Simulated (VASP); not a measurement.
Input of a VASP 6.6.1 run:

POSCAR

```
AlInAs2
1.0
    4.1607941859      0.0000000000      0.0000000000
    0.0000000000      4.1607941859      0.0000000000
    0.0000000000      0.0000000000      5.8893366300
Al As In
1 2 1
Direct
    0.0000000000      0.0000000000      0.0000000000
    0.0000000000      0.5000000000      0.2285316911
    0.5000000000      0.0000000000      0.7714683089
    0.5000000000      0.5000000000      0.5000000000
```

Contents of INCAR.step1:

```
ALGO     = Normal         # electronic algorithm
EDIFF    = 1E-8           # SCF threshold, eV
ENCUT    = 500            # plane-wave cutoff, eV
GGA      = PE             # functional
ISMEAR   = 0              # smearing method
LASPH    = True           # aspherical terms in the spheres
LCHARG   = False          # write CHGCAR
LREAL    = False          # projectors in reciprocal space
LWAVE    = True           # write WAVECAR
NELM     = 80             # most SCF steps
PREC     = Accurate       # precision mode
SIGMA    = 0.01           # smearing width, eV
```

INCAR.step2

```
ALGO     = Exact          # electronic algorithm
EDIFF    = 1E-8           # SCF threshold, eV
ENCUT    = 500            # plane-wave cutoff, eV
GGA      = PE             # functional
ISMEAR   = 0              # smearing method
ISTART   = 1            
LASPH    = True           # aspherical terms in the spheres
LCHARG   = False          # write CHGCAR
LOPTICS  = True           # frequency-dependent dielectric function
LREAL    = False          # projectors in reciprocal space
LWAVE    = True           # write WAVECAR
NBANDS   = 43             # bands
NELM     = 1              # most SCF steps
PREC     = Accurate       # precision mode
SIGMA    = 0.01           # smearing width, eV
```

File INCAR.step3:

```
ALGO     = EVGW0          # electronic algorithm
EDIFF    = 1E-8           # SCF threshold, eV
ENCUT    = 500            # plane-wave cutoff, eV
ENCUTGW  = 60             # cutoff of the response function
GGA      = PE             # functional
ISMEAR   = 0              # smearing method
ISTART   = 1            
LASPH    = True           # aspherical terms in the spheres
LCHARG   = False          # write CHGCAR
LREAL    = False          # projectors in reciprocal space
LWAVE    = False          # write WAVECAR
NBANDS   = 43             # bands
NBANDSGW = 21           
NELMGW   = 1            
NOMEGA   = 48             # frequency points
PREC     = Accurate       # precision mode
PRECFOCK = Fast         
SIGMA    = 0.01           # smearing width, eV
```

KPOINTS

```
k-points
0
Gamma
  2 2 2
```

Potentials or basis: VASP PAW PBE potentials, release 64 (Al_GW, As_GW, In_d_GW).

Launch:

```sh
$ cat potpaw_PBE.64/Al_GW/POTCAR potpaw_PBE.64/As_GW/POTCAR potpaw_PBE.64/In_d_GW/POTCAR > POTCAR
$ cp INCAR.step1 INCAR
$ mpirun -np 1 vasp_std > vasp.out
$ cp INCAR.step2 INCAR
$ mpirun -np 1 vasp_std > vasp.out
$ cp INCAR.step3 INCAR
$ mpirun -np 1 vasp_std > vasp.out
```

(1) Estimate the quasiparticle gap.

(2) Predict the least direct quasiparticle gap.

(3) Predict the band gap on the k mesh, mean-field level.

## Answers

(1) 1.29 eV.

(2) 1.29 eV.

(3) 0.62 eV, direct.

Caveat: the k points lie up to 0.76 Å⁻¹ apart; screening cutoff and mesh are small and nothing is extrapolated, so the quasiparticle values aren't converged; spin-orbit coupling is left out, which moves the levels of the heavy elements.

Timing: the VASP run behind this (4 atoms in its input) needed 3.3 min of wall time on one MPI rank of AMD EPYC 9R45 (Zen 5). The host was shared with other jobs, which can slow a run.

Refining the calculation:

There is a warning in the output of the VASP run above:

```
Automatic setting of frequency mesh for GW failed. Frequency mesh
properly not suitable for determining QP energies. Consider
increasing number of kpoints.
```

The frequency grid, with NOMEGA = 48 and OMEGAMAX left to VASP, is too coarse for a Kohn–Sham gap of 0.62 eV. The warning speaks of k-points, but it appears when OMEGAMAX/NOMEGA is more than about half the Kohn–Sham gap, and a denser frequency grid ends it on the same k mesh.

So the calculation was run again with these lines in the INCAR, all else as before:

```
NOMEGA = 112
OMEGAMAX = 30
```

The warning no longer appears. A third run, with NOMEGA = 208, tests whether that is enough.

|  | first run | second run | third run |
| --- | --- | --- | --- |
| quasiparticle gap (eV) | 1.29 | 1.28 | 1.25 |

Here the coarse grid did little harm: the three gaps lie within 0.04 eV. That could only be known by checking. The k mesh, the bands and the response cutoff are unchanged, so this says nothing about their convergence.

All runs used VASP 6.6.1, the later ones in a build with local bug fixes that don't change this comparison. The second took 228 s on one core of an Intel Xeon 6975P-C, on a shared host.
